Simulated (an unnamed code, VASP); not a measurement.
# WS2 in two plane-wave programs

Aim: how closely do two programs agree when they are given the same cell, functional and k mesh? The cell is taken from a series of runs on this material, whose earlier steps may have relaxed, scaled, displaced or heated it; both programs get it as it stands.

Method: plane waves, with VASP 6.6.1 beside it; LDA, in the unnamed code.

### Step 1. The structure

The cell holds 3 atoms: 1 W and 2 S. Its edges and angles: a = 3.125 Å, b = 3.125 Å, c = 30.000 Å, α = 90.0°, β = 90.0°, γ = 120.0°. Vacuum lies along c.

Coordinates:

```
W S
1.0
     3.12531    0.00000    0.00000
    -1.56266    2.70660    0.00000
     0.00000    0.00000   30.00000
W S
1 2
Cartesian
  0.0000 1.8044 10.0000
  1.5627 0.9022 11.5606
  1.5627 0.9022 8.4394
```

### Step 2. VASP: zone-centre phonons, LDA

Second derivatives magnify differences that forces hide, and they need a tight electronic threshold.

Lines of VASP's logs that name or quote its potential files are left out.

File INCAR:

```
SYSTEM = WS2
PREC = Accurate
ENCUT = 600
EDIFF = 1E-08
NELM = 120
ISMEAR = 0
SIGMA = 0.01
LREAL = .FALSE.
ALGO = Normal
GGA = CA
NBANDS = 15
LASPH = .TRUE.
LORBIT = 11
LWAVE = .FALSE.
LCHARG = .FALSE.
ISIF = 2
LDIPOL = .TRUE.
IDIPOL = 3
DIPOL = 0.5 0.5 0.333
LVHAR = .TRUE.
IBRION = 8
LEPSILON = .TRUE.
GGA_COMPAT = .FALSE.
EFERMI = MIDGAP
NELMDL = -8
KPAR = 2
```

File POSCAR:

```
WS2
1.0
    3.1253123720      0.0000000000      0.0000000000
   -1.5626561860      2.7065999089      0.0000000000
    0.0000000000      0.0000000000     30.0000000000
W S
1 2
Direct
    0.3333333333      0.6666666667      0.3333333333
    0.6666666667      0.3333333333      0.3853525478
    0.6666666667      0.3333333333      0.2813141189
```

File KPOINTS:

```
Automatic mesh
0
Gamma
9 9 1
0 0 0
```

The projector-augmented-wave data sets are W and S (LDA family, release 64).

Run with:

```
> mpirun -np 2 vasp_std
```

Numbers of over 12 decimals in the logs are rounded to 6 here.

The log of the run:

```text
[banner, memory and clock lines left out]
running    2 mpi-ranks, on    1 nodes
 distrk:  each k-point on    1 cores,    2 groups
 distr:  one band on    1 cores,    1 groups

 POSCAR found type information on POSCAR W S
 POSCAR found :  2 types and       3 ions
 LDA part: xc-table for (Slater(with rela. corr.)+CA(PZ))
 , standard interpolation
 POSCAR, INCAR and KPOINTS ok, starting setup
 FFT: planning ... GRIDC
 FFT: planning ... GRID_SOFT
 FFT: planning ... GRID
 WAVECAR not read
 entering main loop
       N       E                     dE             d eps       ncg     rms          rms(c)
DAV:   1     0.146366411590E+03    0.14637E+03   -0.62682E+03   360   0.954E+02
DAV:   2    -0.855513080750E+01   -0.15492E+03   -0.14303E+03   650   0.168E+02
DAV:   3    -0.272292610086E+02   -0.18674E+02   -0.18521E+02   507   0.737E+01
DAV:   4    -0.276007540450E+02   -0.37149E+00   -0.37060E+00   466   0.131E+01
DAV:   5    -0.276106624932E+02   -0.99084E-02   -0.99069E-02   515   0.205E+00
DAV:   6    -0.276110899588E+02   -0.42747E-03   -0.42745E-03   494   0.438E-01
DAV:   7    -0.276111134777E+02   -0.23519E-04   -0.23519E-04   546   0.935E-02
DAV:   8    -0.276111143219E+02   -0.84424E-06   -0.84416E-06   517   0.168E-02    0.293E+01
DAV:   9    -0.264696196411E+02    0.11415E+01   -0.29230E+00   492   0.120E+01    0.127E+01
DAV:  10    -0.263135796864E+02    0.15604E+00   -0.10409E+00   465   0.793E+00    0.585E+00
DAV:  11    -0.262379044931E+02    0.75675E-01   -0.15608E-01   444   0.353E+00    0.897E-01
DAV:  12    -0.262371196425E+02    0.78485E-03   -0.28654E-02   507   0.117E+00    0.518E-01
DAV:  13    -0.262354822136E+02    0.16374E-02   -0.81453E-03   479   0.620E-01    0.167E-01
DAV:  14    -0.262355620775E+02   -0.79864E-04   -0.60795E-04   458   0.205E-01    0.396E-02
[...]
DAV:  23    -0.262364151720E+02   -0.68496E-05   -0.21571E-07   458   0.114E-03    0.349E-04
DAV:  24    -0.262364171511E+02   -0.19791E-05   -0.32827E-08   445   0.533E-04    0.223E-04
DAV:  25    -0.262364190241E+02   -0.18730E-05   -0.51015E-08   434   0.512E-04    0.167E-04
DAV:  26    -0.262364193529E+02   -0.32877E-06   -0.97926E-10   411   0.187E-04    0.504E-05
DAV:  27    -0.262364196620E+02   -0.30919E-06   -0.27416E-09   344   0.170E-04    0.577E-05
DAV:  28    -0.262364196813E+02   -0.19237E-07    0.63564E-10   404   0.544E-05    0.399E-05
DAV:  29    -0.262364197055E+02   -0.24173E-07    0.69392E-10   306   0.419E-05    0.173E-05
DAV:  30    -0.262364197071E+02   -0.16180E-08    0.82565E-10   369   0.171E-05
   1 F= -.26236420E+02 E0= -.26236420E+02  d E =0.000000E+00
 Linear response reoptimize wavefunctions to high precision
DAV:   1    -0.262364197083E+02   -0.12676E-08    0.83511E-10   327   0.787E-06
DAV:   2    -0.262364197082E+02    0.92768E-10    0.84173E-10   390   0.347E-06
 Linear response G [H, r] |phi>, progress :
  Direction:   1
       N       E                     dE             d eps       ncg     rms
RMM:   1    -0.965458967208E+02   -0.96546E+02   -0.99450E+01   958   0.750E+01
RMM:   2    -0.759224417551E+02    0.20623E+02   -0.98273E+00   606   0.218E+01
RMM:   3    -0.760031494827E+02   -0.80708E-01   -0.29675E-01   623   0.326E+00
RMM:   4    -0.760080698139E+02   -0.49203E-02   -0.11867E-02   640   0.666E-01
RMM:   5    -0.760083283122E+02   -0.25850E-03   -0.76586E-04   643   0.148E-01
RMM:   6    -0.760083396899E+02   -0.11378E-04   -0.85855E-05   656   0.389E-02
RMM:   7    -0.760083385324E+02    0.11575E-05   -0.20661E-05   663   0.122E-02
RMM:   8    -0.760083382900E+02    0.24241E-06   -0.14508E-05   673   0.603E-03
RMM:   9    -0.760083381938E+02    0.96175E-07   -0.15814E-05   661   0.440E-03
RMM:  10    -0.760083382594E+02   -0.65620E-07   -0.42694E-05   598   0.400E-03
RMM:  11    -0.760083382446E+02    0.14867E-07   -0.19044E-04   530   0.388E-03
RMM:  12    -0.760083382209E+02    0.23677E-07    0.85165E-05   486   0.383E-03
RMM:  13    -0.760083381995E+02    0.21385E-07    0.95316E-05   424   0.382E-03
 Linear response G [H, r] |phi>, progress :
  Direction:   2
       N       E                     dE             d eps       ncg     rms
RMM:   1    -0.100858344105E+03   -0.10086E+03   -0.18917E+02   942   0.732E+01
[...]
RMM:   6    -0.110870700169E+00    0.29108E-02   -0.11227E-03   609   0.164E-01    0.139E-01
RMM:   7    -0.106740448322E+00    0.41303E-02   -0.25384E-03   604   0.201E-01    0.596E-02
RMM:   8    -0.105388876577E+00    0.13516E-02   -0.63122E-04   599   0.782E-02    0.589E-02
RMM:   9    -0.104032756620E+00    0.13561E-02   -0.69570E-04   633   0.794E-02    0.362E-02
RMM:  10    -0.103926965951E+00    0.10579E-03   -0.30605E-05   616   0.212E-02    0.217E-02
RMM:  11    -0.103588289109E+00    0.33868E-03   -0.14789E-04   686   0.294E-02    0.467E-03
RMM:  12    -0.103454611424E+00    0.13368E-03   -0.27611E-05   673   0.133E-02    0.527E-03
RMM:  13    -0.103387098670E+00    0.67513E-04    0.38579E-05   687   0.930E-03    0.370E-03
RMM:  14    -0.103358656728E+00    0.28442E-04    0.14273E-04   691   0.643E-03    0.408E-03
RMM:  15    -0.103373561223E+00   -0.14904E-04    0.68397E-05   685   0.435E-03    0.223E-03
RMM:  16    -0.103423784143E+00   -0.50223E-04    0.68394E-05   698   0.299E-03    0.509E-03
RMM:  17    -0.103452143410E+00   -0.28359E-04    0.48627E-05   663   0.116E-03    0.809E-04
[...]
RMM:   9    -0.109557804873E+00    0.98669E-07   -0.34520E-08  2291   0.108E-04    0.244E-05
RMM:  10    -0.109557823010E+00   -0.18137E-07   -0.13929E-07  2287   0.812E-05    0.364E-06
RMM:  11    -0.109557832297E+00   -0.92863E-08   -0.40975E-08  2364   0.668E-05    0.150E-06
 first order change of Fermi-energy  -0.21485E-03
 force on displaced ion       1 direction 1 : -23.037  -0.001   0.000
 Born effective charge ion    1 direction 1 :  -0.731   0.001   0.000
 Linear response progress:
  Degree of freedom:   2/  4
       N       E                     dE             d eps       ncg     rms          rms(c)
RMM:   1    -0.172809559596E+00   -0.17281E+00   -0.14741E-01   849   0.213E+00
RMM:   2    -0.151919139033E+00    0.20890E-01   -0.69449E-03   607   0.557E-01    0.296E-01
RMM:   3    -0.147722387380E+00    0.41968E-02   -0.12499E-02   623   0.411E-01    0.150E-01
RMM:   4    -0.146928173507E+00    0.79421E-03   -0.10668E-03   593   0.162E-01    0.902E-02
RMM:   5    -0.147033099187E+00   -0.10493E-03   -0.40457E-04   596   0.101E-01    0.541E-02
RMM:   6    -0.147262578239E+00   -0.22948E-03   -0.34348E-05   612   0.314E-02    0.647E-03
RMM:   7    -0.147258237777E+00    0.43405E-05   -0.15636E-06   609   0.724E-03    0.294E-03
RMM:   8    -0.147320332147E+00   -0.62094E-04   -0.37442E-06   589   0.720E-03    0.246E-03
RMM:   9    -0.147329933946E+00   -0.96018E-05   -0.42428E-07   619   0.236E-03    0.156E-03
RMM:  10    -0.147344248963E+00   -0.14315E-04   -0.50892E-07   635   0.209E-03    0.727E-04
RMM:  11    -0.147360550404E+00   -0.16301E-04   -0.64859E-07   663   0.215E-03    0.445E-04
RMM:  12    -0.147362055756E+00   -0.15054E-05   -0.72159E-08   666   0.874E-04    0.392E-04
RMM:  13    -0.147366025140E+00   -0.39694E-05    0.24196E-08   696   0.115E-03    0.162E-04
RMM:  14    -0.147364610998E+00    0.14141E-05   -0.95867E-08   693   0.500E-04    0.972E-05
[...]
RMM:  20    -0.147360487494E+00    0.64644E-07   -0.96326E-09   694   0.879E-05    0.367E-06
RMM:  21    -0.147360500111E+00   -0.12618E-07   -0.41434E-08   676   0.780E-05    0.168E-06
RMM:  22    -0.147360516777E+00   -0.16665E-07   -0.21370E-08   627   0.765E-05    0.789E-07
RMM:  23    -0.147360532942E+00   -0.16166E-07   -0.11916E-08   645   0.758E-05    0.597E-07
RMM:  24    -0.147360568885E+00   -0.35943E-07   -0.27691E-08   540   0.754E-05    0.269E-07
RMM:  25    -0.147360598935E+00   -0.30050E-07   -0.31887E-08   595   0.755E-05    0.433E-07
RMM:  26    -0.147360609993E+00   -0.11058E-07   -0.34936E-08   506   0.751E-05    0.189E-07
RMM:  27    -0.147360611243E+00   -0.12500E-08   -0.31987E-08   456   0.750E-05    0.947E-08
 first order change of Fermi-energy   0.22467E+00
 force on displaced ion       1 direction 3 :   0.000  -0.000 -31.087
 Born effective charge ion    1 direction 3 :  -0.000   0.000   0.961
 Linear response progress:
  Degree of freedom:   3/  4
       N       E                     dE             d eps       ncg     rms          rms(c)
RMM:   1    -0.921105864827E-01   -0.92111E-01    0.49207E-03  2931   0.207E+00
RMM:   2    -0.908376604372E-01    0.12729E-02   -0.21394E-03  1985   0.357E-01    0.132E-01
RMM:   3    -0.910476971973E-01   -0.21004E-03   -0.12165E-04  2028   0.704E-02    0.754E-02
RMM:   4    -0.913549649527E-01   -0.30727E-03   -0.84981E-05  2085   0.480E-02    0.140E-02
RMM:   5    -0.913029797388E-01    0.51985E-04   -0.39900E-06  2189   0.113E-02    0.518E-03
RMM:   6    -0.912792017728E-01    0.23778E-04   -0.50442E-07  2192   0.361E-03    0.253E-03
RMM:   7    -0.912882133298E-01   -0.90116E-05   -0.12633E-07  2191   0.140E-03    0.563E-04
RMM:   8    -0.912873659673E-01    0.84736E-06   -0.17059E-07  2287   0.375E-04    0.154E-04
RMM:   9    -0.912869107199E-01    0.45525E-06   -0.14088E-07  2315   0.193E-04    0.838E-05
RMM:  10    -0.912868787470E-01    0.31973E-07   -0.69462E-08  2349   0.144E-04    0.114E-05
RMM:  11    -0.912868941292E-01   -0.15382E-07   -0.84044E-08  2466   0.131E-04    0.234E-06
RMM:  12    -0.912868915884E-01    0.25407E-08   -0.59532E-08  2388   0.127E-04    0.780E-07
 first order change of Fermi-energy   0.13922E-03
 force on displaced ion       2 direction 1 : -11.117   0.002   0.000
 Born effective charge ion    2 direction 1 :   0.361   0.000   0.000
 Linear response progress:
  Degree of freedom:   4/  4
       N       E                     dE             d eps       ncg     rms          rms(c)
RMM:   1    -0.200914506199E+00   -0.20091E+00   -0.15614E-01  1007   0.254E+00
RMM:   2    -0.154748442801E+00    0.46166E-01   -0.19789E-02   608   0.819E-01    0.414E-01
RMM:   3    -0.149500474595E+00    0.52480E-02   -0.15084E-02   643   0.456E-01    0.306E-01
RMM:   4    -0.148636571735E+00    0.86390E-03   -0.12504E-03   588   0.175E-01    0.173E-01
RMM:   5    -0.148885827456E+00   -0.24926E-03   -0.23036E-04   616   0.758E-02    0.480E-02
RMM:   6    -0.149099912473E+00   -0.21409E-03   -0.13747E-05   621   0.191E-02    0.121E-02
RMM:   7    -0.149175405678E+00   -0.75493E-04   -0.25387E-06   610   0.780E-03    0.450E-03
RMM:   8    -0.149227723909E+00   -0.52318E-04   -0.88857E-07   601   0.380E-03    0.251E-03
RMM:   9    -0.149309210369E+00   -0.81486E-04   -0.30765E-06   635   0.590E-03    0.158E-03
RMM:  10    -0.149360696269E+00   -0.51486E-04   -0.11231E-06   650   0.349E-03    0.948E-04
RMM:  11    -0.149391220942E+00   -0.30525E-04   -0.11819E-06   673   0.247E-03    0.342E-04
RMM:  12    -0.149393385533E+00   -0.21646E-05    0.11714E-06   687   0.130E-03    0.211E-04
RMM:  13    -0.149399540824E+00   -0.61553E-05    0.12371E-06   670   0.973E-04    0.171E-04
RMM:  14    -0.149398108402E+00    0.14324E-05    0.68333E-07   695   0.625E-04    0.834E-05
RMM:  15    -0.149397048249E+00    0.10602E-05    0.54717E-07   689   0.347E-04    0.684E-05
RMM:  16    -0.149394828430E+00    0.22198E-05    0.38212E-07   683   0.259E-04    0.287E-05
RMM:  17    -0.149393849800E+00    0.97863E-06    0.17042E-07   678   0.172E-04    0.138E-05
RMM:  18    -0.149393232557E+00    0.61724E-06    0.29331E-08   677   0.139E-04    0.571E-06
RMM:  19    -0.149393065999E+00    0.16656E-06    0.11052E-07   686   0.118E-04    0.474E-06
RMM:  20    -0.149393064053E+00    0.19463E-08    0.29521E-08   660   0.110E-04    0.141E-06
 first order change of Fermi-energy   0.17244E+01
 force on displaced ion       2 direction 3 :  -0.000   0.000 -21.133
 Born effective charge ion    2 direction 3 :   0.000   0.000   1.056
 Born effective charges drift removed
 Linear response finished
```

### Going back: the dipole correction in a response run

The input of VASP's phonon run in step 2 combines linear response (IBRION = 8) with the dipole correction (LDIPOL). VASP doesn't warn of that, but in this version the combination can spoil the modes that move atoms along the normal. The modes show it: a free slab can be moved in any direction at no cost, so three of them must be zero, yet only two lie within 10 cm⁻¹ of zero.

The rerun leaves the dipole correction out. Changes to INCAR:

```diff
-LDIPOL = .TRUE.
-IDIPOL = 3
-DIPOL = 0.5 0.5 0.333
-LVHAR = .TRUE.
-KPAR = 2
+KPAR = 4
```

KPAR shares the k points among the ranks. The runs side by side:

| run | LDIPOL |
| --- | --- |
| first run | on |
| rerun | off |
| finite displacements | on |

The modes in cm⁻¹, with imaginary ones negative and each column sorted, so that a row need not be the same vibration throughout:

| no. | first run | rerun | finite displacements |
| --- | --- | --- | --- |
| 1 | -28.0 | 0.0 | 0.0 |
| 2 | 0.0 | 0.0 | 0.0 |
| 3 | 0.0 | 0.0 | 0.0 |
| 4 | 301.4 | 301.4 | 301.4 |
| 5 | 301.4 | 301.4 | 301.4 |
| 6 | 363.0 | 363.0 | 363.0 |
| 7 | 363.0 | 363.0 | 363.0 |
| 8 | 426.4 | 425.8 | 425.8 |
| 9 | 472.6 | 444.9 | 444.9 |

Finite displacements (IBRION = 6) are an independent check, and do work with the dipole correction. Row by row, the rerun and that check differ by at most 0.1 cm⁻¹. Differences are taken before rounding. The first run was on 2 MPI ranks of Intel Xeon Platinum 8488C (Sapphire Rapids), shared host. The new runs used another build of VASP 6.6.1, on 4 MPI ranks of AMD EPYC (Zen 4) in a virtual machine, shared host.

Row by row, the first run and the rerun differ most at no. 1 (-28.0 against 0.0 cm⁻¹) and no. 9 (472.6 against 444.9 cm⁻¹). The new values replace the first ones. The other numbers above are still those of the first settings.

[end of part 1 of 2]

[Lines on the potential files, build, host, timing and source positions are cut from VASP's logs without a mark.]

[Logs are printed without paths, hosts, clocks, repeated set-up lines and the standing remarks that a program may print on its own settings, such as how far it seeks lower states.]

[Hosts, paths, dates, database ids (printed as entryN), source tags and the programs' standing remarks are cut or masked in the printed files.]

[VASP runs that did not converge can be left out without a line of their own.]
